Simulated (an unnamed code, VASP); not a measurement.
# Te2W: VASP beside the unnamed code

Aim: how closely do two programs agree when they are given the same cell, functional and k mesh? The cell is taken from a series of runs on this material, whose earlier steps may have relaxed, scaled, displaced or heated it; both programs get it as it stands.

Method: plane waves, with VASP 6.6.1 beside it; LDA, in the unnamed code.

### 1. The starting structure

The cell holds 3 atoms: 1 W and 2 Te. Its edges and angles: a = 3.414 Å, b = 3.491 Å, c = 30.424 Å, α = 90.0°, β = 90.0°, γ = 119.3°. Vacuum lies along c.

Coordinates:

```xyz
3
Lattice="3.4144 0.0000 0.0000 -1.7072 3.0457 0.0000 0.0000 0.0000 30.4240" Properties=species:S:1:pos:R:3
W     0.0000    0.0000   10.0000
Te    0.0000    2.0106   11.8314
Te    1.7072    1.0350    8.1686
```

### 2. VASP: zone-centre phonons, LDA

Second derivatives magnify differences that forces hide, and they need a tight electronic threshold.

Lines of VASP's logs that name or quote its potential files are left out.

Input file INCAR:

```
SYSTEM = Te2W
PREC = Accurate
ENCUT = 600
EDIFF = 1E-08
NELM = 120
ISMEAR = 1
SIGMA = 0.2
LREAL = .FALSE.
ALGO = Normal
GGA = CA
NBANDS = 15
LASPH = .TRUE.
LORBIT = 11
LWAVE = .FALSE.
LCHARG = .FALSE.
ISIF = 2
LDIPOL = .TRUE.
IDIPOL = 3
DIPOL = 0.5 0.5 0.329
LVHAR = .TRUE.
IBRION = 8
GGA_COMPAT = .FALSE.
NELMDL = -8
KPAR = 2
```

Input file POSCAR:

```
Te2W
1.0
    3.4143858563      0.0000000000      0.0000000000
   -1.7071929281      3.0456532366      0.0000000000
    0.0000000000      0.0000000000     30.4240000000
W Te
1 2
Direct
    0.0000000000      0.0000000000      0.3286878780
    0.3300811284      0.6601622567      0.3888832516
    0.6699188716      0.3398377433      0.2684925044
```

Input file KPOINTS:

```
Automatic mesh
0
Gamma
15 15 1
0 0 0
```

PAW data sets: W and Te (LDA family, release 64).

Run with:

```
mpirun -np 2 vasp_std
```

Numbers of over 12 decimals in the logs are rounded to 6 here.

What it wrote:

```text
[banner, memory and clock lines left out]
running    2 mpi-ranks, on    1 nodes
 distrk:  each k-point on    1 cores,    2 groups
 distr:  one band on    1 cores,    1 groups

 POSCAR found type information on POSCAR W Te
 POSCAR found :  2 types and       3 ions
 LDA part: xc-table for (Slater(with rela. corr.)+CA(PZ))
 , standard interpolation
 POSCAR, INCAR and KPOINTS ok, starting setup
 FFT: planning ... GRIDC
 FFT: planning ... GRID_SOFT
 FFT: planning ... GRID
 WAVECAR not read
 entering main loop
       N       E                     dE             d eps       ncg     rms          rms(c)
DAV:   1     0.124451994077E+03    0.12445E+03   -0.56272E+03  1920   0.917E+02
DAV:   2    -0.741069510699E+01   -0.13186E+03   -0.12441E+03  3343   0.144E+02
DAV:   3    -0.216647536589E+02   -0.14254E+02   -0.14063E+02  2669   0.582E+01
DAV:   4    -0.220844996867E+02   -0.41975E+00   -0.41773E+00  2499   0.131E+01
DAV:   5    -0.220980323067E+02   -0.13533E-01   -0.13528E-01  3112   0.223E+00
DAV:   6    -0.220982194001E+02   -0.18709E-03   -0.18709E-03  2678   0.228E-01
DAV:   7    -0.220982263035E+02   -0.69034E-05   -0.69034E-05  3131   0.367E-02
DAV:   8    -0.220982264143E+02   -0.11082E-06   -0.11065E-06  2714   0.391E-03    0.197E+01
DAV:   9    -0.215764636256E+02    0.52176E+00   -0.14789E+00  2420   0.688E+00    0.898E+00
DAV:  10    -0.215111695412E+02    0.65294E-01   -0.14027E+00  2431   0.704E+00    0.374E+00
DAV:  11    -0.213669602655E+02    0.14421E+00   -0.31491E-01  2319   0.387E+00    0.927E-01
DAV:  12    -0.213663677174E+02    0.59255E-03   -0.60882E-02  2529   0.141E+00    0.472E-01
DAV:  13    -0.213649049432E+02    0.14628E-02   -0.57168E-03  2480   0.516E-01    0.150E-01
DAV:  14    -0.213650225136E+02   -0.11757E-03   -0.61018E-04  2480   0.164E-01    0.131E-01
[...]
DAV:  23    -0.213660077416E+02   -0.25288E-05   -0.64247E-08  2442   0.107E-03    0.188E-03
DAV:  24    -0.213660110382E+02   -0.32965E-05   -0.50389E-08  2096   0.694E-04    0.855E-04
DAV:  25    -0.213660124637E+02   -0.14256E-05   -0.48176E-08  2224   0.109E-03    0.104E-03
DAV:  26    -0.213660134421E+02   -0.97837E-06   -0.18262E-08  1938   0.626E-04    0.458E-04
DAV:  27    -0.213660136786E+02   -0.23652E-06   -0.11636E-09  1982   0.302E-04    0.282E-04
DAV:  28    -0.213660138361E+02   -0.15754E-06   -0.18819E-09  1635   0.243E-04    0.130E-04
DAV:  29    -0.213660139234E+02   -0.87277E-07   -0.11629E-09  1835   0.198E-04    0.154E-04
DAV:  30    -0.213660139308E+02   -0.74225E-08    0.66620E-10  1842   0.893E-05
   1 F= -.21366014E+02 E0= -.21366772E+02  d E =0.227527E-02
 Linear response reoptimize wavefunctions to high precision
DAV:   1    -0.213660139396E+02   -0.87982E-08    0.74399E-10  1661   0.517E-05
DAV:   2    -0.213660139397E+02   -0.21828E-10    0.84815E-10  1751   0.174E-05
 Linear response DOF=           6
 Linear response progress:
  Degree of freedom:   1/  6
       N       E                     dE             d eps       ncg     rms          rms(c)
RMM:   1    -0.119399640943E+00   -0.11940E+00   -0.98469E-02  3152   0.173E+00
RMM:   2    -0.117242877037E+00    0.21568E-02   -0.25310E-03  2942   0.258E-01    0.105E-01
RMM:   3    -0.116967098789E+00    0.27578E-03   -0.17013E-04  3095   0.703E-02    0.599E-02
RMM:   4    -0.116926678783E+00    0.40420E-04   -0.18515E-04  3026   0.775E-02    0.824E-03
RMM:   5    -0.116952226755E+00   -0.25548E-04   -0.24308E-06  3336   0.103E-02    0.290E-03
RMM:   6    -0.116959365567E+00   -0.71388E-05   -0.18599E-07  3362   0.246E-03    0.896E-04
RMM:   7    -0.116959069666E+00    0.29590E-06   -0.23832E-08  3380   0.869E-04    0.446E-04
RMM:   8    -0.116957468665E+00    0.16010E-05   -0.29796E-09  3456   0.296E-04    0.121E-04
RMM:   9    -0.116957170286E+00    0.29838E-06    0.32550E-09  3523   0.976E-05    0.380E-05
RMM:  10    -0.116957244273E+00   -0.73987E-07    0.64151E-09  3480   0.344E-05    0.832E-06
RMM:  11    -0.116957273706E+00   -0.29434E-07    0.14628E-10  3638   0.128E-05    0.244E-06
RMM:  12    -0.116957277115E+00   -0.34087E-08   -0.31808E-10  3245   0.643E-06    0.160E-06
 first order change of Fermi-energy   0.50915E-03
 force on displaced ion       1 direction 1 :  -9.251   0.000   0.000
 Linear response progress:
  Degree of freedom:   2/  6
       N       E                     dE             d eps       ncg     rms          rms(c)
RMM:   1    -0.118891041388E+00   -0.11889E+00   -0.96587E-02  3184   0.172E+00
RMM:   2    -0.116864062372E+00    0.20270E-02   -0.25093E-03  2940   0.258E-01    0.104E-01
RMM:   3    -0.116642150717E+00    0.22191E-03   -0.15023E-04  3083   0.669E-02    0.591E-02
RMM:   4    -0.116640593365E+00    0.15574E-05   -0.15960E-04  3042   0.723E-02    0.800E-03
RMM:   5    -0.116659841376E+00   -0.19248E-04   -0.25040E-06  3352   0.105E-02    0.330E-03
RMM:   6    -0.116665025304E+00   -0.51839E-05   -0.39384E-07  3349   0.297E-03    0.134E-03
RMM:   7    -0.116665883860E+00   -0.85856E-06   -0.19281E-08  3359   0.116E-03    0.386E-04
RMM:   8    -0.116665178301E+00    0.70556E-06   -0.64084E-09  3505   0.337E-04    0.212E-04
RMM:   9    -0.116664717349E+00    0.46095E-06   -0.32249E-12  3400   0.150E-04    0.646E-05
RMM:  10    -0.116664661334E+00    0.56014E-07   -0.20688E-09  3527   0.416E-05    0.295E-05
[...]
RMM:  12    -0.148062229045E+00   -0.59311E-05   -0.63374E-07  3656   0.190E-03    0.193E-04
RMM:  13    -0.148061599599E+00    0.62945E-06    0.69032E-08  3548   0.607E-04    0.124E-04
RMM:  14    -0.148060026293E+00    0.15733E-05   -0.27417E-07  3606   0.751E-04    0.114E-04
RMM:  15    -0.148059140095E+00    0.88620E-06    0.33532E-08  3572   0.264E-04    0.412E-05
RMM:  16    -0.148057936888E+00    0.12032E-05   -0.81781E-08  3602   0.253E-04    0.219E-05
RMM:  17    -0.148057583032E+00    0.35386E-06    0.15630E-08  3518   0.842E-05    0.939E-06
RMM:  18    -0.148057235032E+00    0.34800E-06    0.72242E-09  3570   0.557E-05    0.477E-06
RMM:  19    -0.148057218872E+00    0.16160E-07   -0.31096E-08  3482   0.201E-05    0.213E-06
RMM:  20    -0.148057252999E+00   -0.34127E-07   -0.18802E-08  3287   0.152E-05    0.149E-06
RMM:  21    -0.148057298437E+00   -0.45438E-07   -0.70183E-09  3143   0.782E-06    0.105E-06
RMM:  22    -0.148057394562E+00   -0.96125E-07   -0.28231E-09  2962   0.684E-06    0.552E-07
RMM:  23    -0.148057425006E+00   -0.30443E-07   -0.19214E-09  2679   0.588E-06    0.246E-07
RMM:  24    -0.148057443406E+00   -0.18400E-07   -0.10009E-09  2620   0.538E-06    0.937E-08
 first order change of Fermi-energy   0.57790E-01
 force on displaced ion       1 direction 3 :   0.000   0.363 -15.415
 Linear response progress:
  Degree of freedom:   4/  6
       N       E                     dE             d eps       ncg     rms          rms(c)
RMM:   1    -0.377810158296E-01   -0.37781E-01    0.16167E-02  8026   0.103E+00
RMM:   2    -0.372790986618E-01    0.50192E-03   -0.14279E-03  5606   0.251E-01    0.691E-02
RMM:   3    -0.372811453458E-01   -0.20467E-05   -0.81191E-05  5628   0.554E-02    0.400E-02
RMM:   4    -0.372826088239E-01   -0.14635E-05   -0.13775E-05  5791   0.213E-02    0.136E-02
RMM:   5    -0.372824637796E-01    0.14504E-06   -0.13836E-06  5996   0.688E-03    0.240E-03
RMM:   6    -0.372735451517E-01    0.89186E-05   -0.37909E-07  5858   0.317E-03    0.572E-04
RMM:   7    -0.372732210162E-01    0.32414E-06   -0.19880E-08  6257   0.589E-04    0.496E-04
RMM:   8    -0.372730366144E-01    0.18440E-06   -0.32556E-08  6132   0.209E-04    0.220E-04
RMM:   9    -0.372729448788E-01    0.91736E-07   -0.22535E-09  6118   0.883E-05    0.358E-05
RMM:  10    -0.372729155331E-01    0.29346E-07   -0.83797E-10  6410   0.277E-05    0.137E-05
RMM:  11    -0.372729052320E-01    0.10301E-07   -0.85909E-09  6220   0.107E-05    0.649E-06
RMM:  12    -0.372728995299E-01    0.57022E-08   -0.20072E-09  5841   0.694E-06    0.109E-06
 first order change of Fermi-energy  -0.35221E-03
 force on displaced ion       2 direction 1 :  -5.661   0.004   0.001
 Linear response progress:
  Degree of freedom:   5/  6
       N       E                     dE             d eps       ncg     rms          rms(c)
RMM:   1    -0.387476114148E-01   -0.38748E-01    0.17991E-02  4529   0.104E+00
RMM:   2    -0.381915600323E-01    0.55605E-03   -0.14653E-03  3155   0.255E-01    0.716E-02
RMM:   3    -0.381922177494E-01   -0.65772E-06   -0.88767E-05  3167   0.578E-02    0.417E-02
RMM:   4    -0.381961492980E-01   -0.39315E-05   -0.16383E-05  3266   0.233E-02    0.140E-02
RMM:   5    -0.381965907414E-01   -0.44144E-06   -0.32929E-06  3334   0.896E-03    0.448E-03
RMM:   6    -0.381923254555E-01    0.42653E-05   -0.42853E-07  3305   0.432E-03    0.180E-03
RMM:   7    -0.381863908565E-01    0.59346E-05   -0.12991E-07  3398   0.180E-03    0.507E-04
RMM:   8    -0.381859994213E-01    0.39144E-06   -0.71600E-09  3567   0.356E-04    0.394E-04
RMM:   9    -0.381858435683E-01    0.15585E-06   -0.31213E-09  3472   0.126E-04    0.567E-05
RMM:  10    -0.381857808082E-01    0.62760E-07    0.60726E-09  3545   0.408E-05    0.120E-05
RMM:  11    -0.381857546684E-01    0.26140E-07    0.40631E-09  3503   0.161E-05    0.613E-06
RMM:  12    -0.381857356818E-01    0.18987E-07   -0.56175E-09  3474   0.105E-05    0.188E-06
RMM:  13    -0.381857357471E-01   -0.65354E-10   -0.75559E-09  3187   0.606E-06    0.135E-06
 first order change of Fermi-energy   0.46990E-01
 force on displaced ion       2 direction 2 :  -0.000  -5.423   0.174
 Linear response progress:
  Degree of freedom:   6/  6
       N       E                     dE             d eps       ncg     rms          rms(c)
RMM:   1    -0.129039426151E+00   -0.12904E+00   -0.72335E-02  5648   0.169E+00
RMM:   2    -0.887237416195E-01    0.40316E-01   -0.10306E-02  3276   0.652E-01    0.293E-01
RMM:   3    -0.837576762537E-01    0.49661E-02   -0.23271E-02  3600   0.504E-01    0.231E-01
RMM:   4    -0.816272674143E-01    0.21304E-02   -0.19366E-03  3124   0.181E-01    0.119E-01
RMM:   5    -0.816465365476E-01   -0.19269E-04   -0.26493E-04  3215   0.730E-02    0.451E-02
RMM:   6    -0.817332218299E-01   -0.86685E-04   -0.42528E-05  3332   0.299E-02    0.201E-02
RMM:   7    -0.817815009239E-01   -0.48279E-04   -0.97678E-06  3308   0.139E-02    0.116E-02
RMM:   8    -0.818583362301E-01   -0.76835E-04   -0.38005E-06  3333   0.829E-03    0.317E-03
RMM:   9    -0.818727470897E-01   -0.14411E-04   -0.52543E-07  3398   0.309E-03    0.171E-03
RMM:  10    -0.819462159486E-01   -0.73469E-04   -0.32349E-06  3366   0.557E-03    0.121E-03
RMM:  11    -0.819523998434E-01   -0.61839E-05   -0.30716E-07  3410   0.133E-03    0.870E-04
RMM:  12    -0.819719841370E-01   -0.19584E-04   -0.77311E-07  3472   0.208E-03    0.426E-04
RMM:  13    -0.819754276783E-01   -0.34435E-05   -0.45243E-07  3586   0.728E-04    0.264E-04
RMM:  14    -0.819774538943E-01   -0.20262E-05   -0.85873E-07  3705   0.154E-03    0.152E-04
[...]
RMM:  19    -0.819729727356E-01    0.14373E-06   -0.12421E-07  3572   0.424E-05    0.170E-05
RMM:  20    -0.819729468107E-01    0.25925E-07   -0.67160E-08  3437   0.249E-05    0.777E-06
RMM:  21    -0.819729994205E-01   -0.52610E-07    0.19050E-09  3373   0.119E-05    0.413E-06
RMM:  22    -0.819730524699E-01   -0.53049E-07   -0.64803E-09  3180   0.727E-06    0.163E-06
RMM:  23    -0.819731587839E-01   -0.10631E-06   -0.12358E-09  3103   0.630E-06    0.236E-06
RMM:  24    -0.819732287713E-01   -0.69987E-07    0.26752E-09  2858   0.472E-06    0.556E-07
RMM:  25    -0.819732758986E-01   -0.47127E-07    0.31760E-09  2911   0.493E-06    0.296E-07
RMM:  26    -0.819732848117E-01   -0.89131E-08    0.25806E-09  2324   0.389E-06    0.125E-07
 first order change of Fermi-energy  -0.17730E+00
 force on displaced ion       2 direction 3 :   0.000   0.171 -13.009
 Linear response finished
```

OUTCAR, selected parts (step 2):

```text
ion  position               nearest neighbor table
   1  0.000  0.000  0.329-   3 2.71   2 2.71   3 2.71   2 2.71   3 2.72   2 2.72
   2  0.330  0.660  0.389-   1 2.71   1 2.71   1 2.72
   3  0.670  0.340  0.268-   1 2.71   1 2.71   1 2.72

  LATTYP: Found a base centered orthorhombic cell.
 ALAT       =     3.4143858563
 B/A-ratio  =     1.7840123318
 C/A-ratio  =     8.9105336305

 Subroutine GETGRP returns: Found  4 space group operations
 (whereof  2 operations were pure point group operations)

The static configuration has the point symmetry C_1h.
 The point group associated with its full space group is C_2h.

 Found     64 irreducible k-points:

   k-points           NKPTS =     64   k-points in BZ     NKDIM =     64   number of bands    NBANDS=     15

   dimension x,y,z NGX =    28 NGY =   28 NGZ =  250
   dimension x,y,z NGXF=    56 NGYF=   56 NGZF=  500

   ENCUT  =  600.0 eV  44.10 Ry    6.64 a.u.   6.82  6.97 60.76*2*pi/ulx,y,z

   NELECT =      18.0000    total number of electrons

 k-points in reciprocal lattice and weights: Automatic mesh
   0.00000000  0.00000000  0.00000000       0.004
   0.06666667 -0.00000000  0.00000000       0.018
   0.13333333 -0.00000000  0.00000000       0.018
   0.20000000  0.00000000  0.00000000       0.018
   0.26666667 -0.00000000  0.00000000       0.018
   0.33333333  0.00000000  0.00000000       0.018
   0.40000000  0.00000000  0.00000000       0.018
   0.46666667 -0.00000000  0.00000000       0.018
   0.00000000  0.06666667  0.00000000       0.009
[...]
0.00000000  0.46666667  0.00000000       0.009
   0.06666667  0.46666667  0.00000000       0.009

 dipolmoment           0.000000      0.000000      0.000000 electrons x Angstroem

 average (electrostatic) potential at core
       1 -47.9477       2 -97.0974       3 -97.0974

  Total        0.0556323     -1.8553271     -0.0382662     -0.0000000      0.0068721      0.0000000
  in kB        0.2817269     -9.3955391     -0.1937836     -0.0000000      0.0348010      0.0000000
  external PRESSURE =      -3.1025319 kB  Pullay stress =       0.0000000 kB

  energy-cutoff  :      600.00
  volume of cell :      316.38
      direct lattice vectors                 reciprocal lattice vectors
     3.414385856  0.000000000  0.000000000     0.292878439  0.164168394  0.000000000
    -1.707192928  3.045653237  0.000000000     0.000000000  0.328336788  0.000000000
     0.000000000  0.000000000 30.424000000     0.000000000  0.000000000  0.032868788

 POSITION                                       TOTAL-FORCE (eV/Angst)
 -----------------------------------------------------------------------------------
      0.00000      0.00000     10.00000         0.000000      0.000000      0.000000
      0.00000      2.01063     11.83138         0.000000      0.001984     -0.008924
      1.70719      1.03503      8.16862        -0.000000     -0.001984      0.008924
 -----------------------------------------------------------------------------------
    total drift:                                0.000000     -0.000001      0.000006

 Eigenvectors and eigenvalues of the dynamical matrix
 ----------------------------------------------------

   1 f  =    6.725993 THz    42.260659 2PiTHz  224.354967 cm-1    27.816458 meV
             X         Y         Z           dx          dy          dz
      0.000000  0.000000 10.000000     0.000000    0.024397   -0.678778
      0.000000  2.010625 11.831384    -0.000000   -0.014827    0.518761
      1.707193  1.035028  8.168616    -0.000000   -0.014827    0.518761

   2 f  =    5.077793 THz    31.904713 2PiTHz  169.376933 cm-1    21.000054 meV
             X         Y         Z           dx          dy          dz
      0.000000  0.000000 10.000000    -0.000000    0.000000   -0.000000
      0.000000  2.010625 11.831384    -0.000000   -0.016526    0.706914
      1.707193  1.035028  8.168616     0.000000    0.016526   -0.706914

   3 f  =    4.599842 THz    28.901658 2PiTHz  153.434204 cm-1    19.023408 meV
             X         Y         Z           dx          dy          dz
      0.000000  0.000000 10.000000     0.762370    0.000000    0.000000
      0.000000  2.010625 11.831384    -0.457598   -0.000000   -0.000000
      1.707193  1.035028  8.168616    -0.457598   -0.000000   -0.000000

   4 f  =    4.422908 THz    27.789952 2PiTHz  147.532340 cm-1    18.291671 meV
             X         Y         Z           dx          dy          dz
      0.000000  0.000000 10.000000     0.000000   -0.761950   -0.018118
      0.000000  2.010625 11.831384    -0.000000    0.457368    0.019136
      1.707193  1.035028  8.168616    -0.000000    0.457368    0.019136

   5 f  =    3.581352 THz    22.502297 2PiTHz  119.461035 cm-1    14.811274 meV
             X         Y         Z           dx          dy          dz
      0.000000  0.000000 10.000000     0.000000   -0.000000    0.000000
      0.000000  2.010625 11.831384    -0.707107   -0.000000   -0.000000
      1.707193  1.035028  8.168616     0.707107    0.000000    0.000000

   6 f  =    3.544324 THz    22.269647 2PiTHz  118.225935 cm-1    14.658141 meV
             X         Y         Z           dx          dy          dz
      0.000000  0.000000 10.000000    -0.000000    0.000000   -0.000000
      0.000000  2.010625 11.831384     0.000000   -0.706914   -0.016526
      1.707193  1.035028  8.168616    -0.000000    0.706914    0.016526

   7 f/i=    0.000217 THz     0.001366 2PiTHz    0.007249 cm-1     0.000899 meV
             X         Y         Z           dx          dy          dz
      0.000000  0.000000 10.000000     0.647141    0.000000    0.000000
      0.000000  2.010625 11.831384     0.539077    0.000000    0.000000
      1.707193  1.035028  8.168616     0.539077    0.000000    0.000000

   8 f/i=    0.000379 THz     0.002383 2PiTHz    0.012648 cm-1     0.001568 meV
             X         Y         Z           dx          dy          dz
      0.000000  0.000000 10.000000     0.000000   -0.647170   -0.001060
      0.000000  2.010625 11.831384     0.000000   -0.539059   -0.000883
      1.707193  1.035028  8.168616     0.000000   -0.539059   -0.000883

   9 f/i=    0.814585 THz     5.118189 2PiTHz   27.171633 cm-1     3.368852 meV
             X         Y         Z           dx          dy          dz
      0.000000  0.000000 10.000000     0.000000   -0.002817   -0.734119
      0.000000  2.010625 11.831384     0.000000    0.003200   -0.480125
      1.707193  1.035028  8.168616     0.000000    0.003200   -0.480125

 ELASTIC MODULI CONTR FROM IONIC RELAXATION (kBar)
 Direction    XX          YY          ZZ          XY          YZ          ZX
 --------------------------------------------------------------------------------
 XX        -128.1869    -78.4788   -213.2436     -0.0000     79.2317      0.0000
 YY         -78.4788   -136.5641   -223.9348     -0.0000    -71.3106     -0.0000
 ZZ        -213.2436   -223.9348   -453.2530     -0.0000      5.4018      0.0000
 XY          -0.0000     -0.0000     -0.0000    -27.9559     -0.0000     72.8763
 YZ          79.2317    -71.3106      5.4018     -0.0000   -211.1591     -0.0000
 ZX           0.0000     -0.0000      0.0000     72.8763     -0.0000   -189.9765
 --------------------------------------------------------------------------------

 vacuum level on the upper side and lower side of the slab         2.854         2.854
```

This run has no spin polarisation, so a moment on W, if there is one, isn't seen. Energies printed during the response cycles are not total energies of the cell. The data set W keeps the semicore shell frozen, which is cheaper and a little less accurate.

### Going back: the dipole correction in a response run

The input of VASP's phonon run in step 2 combines linear response (IBRION = 8) with the dipole correction (LDIPOL). VASP doesn't warn of that, but in this version the combination can spoil the modes that move atoms along the normal. The modes show it: a free slab can be moved in any direction at no cost, so three of them must be zero, yet only two lie within 10 cm⁻¹ of zero.

The rerun leaves the dipole correction out. Changes to INCAR:

```diff
-LDIPOL = .TRUE.
-IDIPOL = 3
-DIPOL = 0.5 0.5 0.329
-LVHAR = .TRUE.
-KPAR = 2
+KPAR = 8
```

KPAR shares the k points among the ranks. The runs side by side:

| run | LDIPOL |
| --- | --- |
| first run | on |
| rerun | off |
| finite displacements | on |

The modes in cm⁻¹, with imaginary ones negative and each column sorted, so that a row need not be the same vibration throughout:

| no. | first run | rerun | finite displacements |
| --- | --- | --- | --- |
| 1 | -27.2 | -0.1 | 0.0 |
| 2 | 0.0 | 0.0 | 0.0 |
| 3 | 0.0 | 0.0 | 0.0 |
| 4 | 118.2 | 118.2 | 118.2 |
| 5 | 119.5 | 119.5 | 119.4 |
| 6 | 147.5 | 147.5 | 147.5 |
| 7 | 153.4 | 153.4 | 153.4 |
| 8 | 169.4 | 169.3 | 169.3 |
| 9 | 224.4 | 217.9 | 217.9 |

Finite displacements (IBRION = 6) are an independent check, and do work with the dipole correction. Row by row, the rerun and that check differ by at most 0.1 cm⁻¹. The first run was on 2 MPI ranks of Intel Xeon Platinum 8488C (Sapphire Rapids), shared host. The new runs used another build of VASP 6.6.1, on 8 MPI ranks of AMD EPYC (Zen 3) in a virtual machine, shared host.

Row by row, the first run and the rerun differ most at no. 1 (-27.2 against -0.1 cm⁻¹) and no. 9 (224.4 against 217.9 cm⁻¹). The new values replace the first ones. The other numbers above are still those of the first settings.

(Part 1 of 2 ends here.)

[Lines on the potential files, build, host, timing and source positions are cut from VASP's logs without a mark.]

[Logs are printed without paths, hosts, clocks, repeated set-up lines and the standing remarks that a program may print on its own settings, such as how far it seeks lower states.]

[Hosts, paths, dates, database ids (printed as entryN), source tags and the programs' standing remarks are cut or masked in the printed files.]

[VASP runs that did not converge can be left out without a line of their own.]
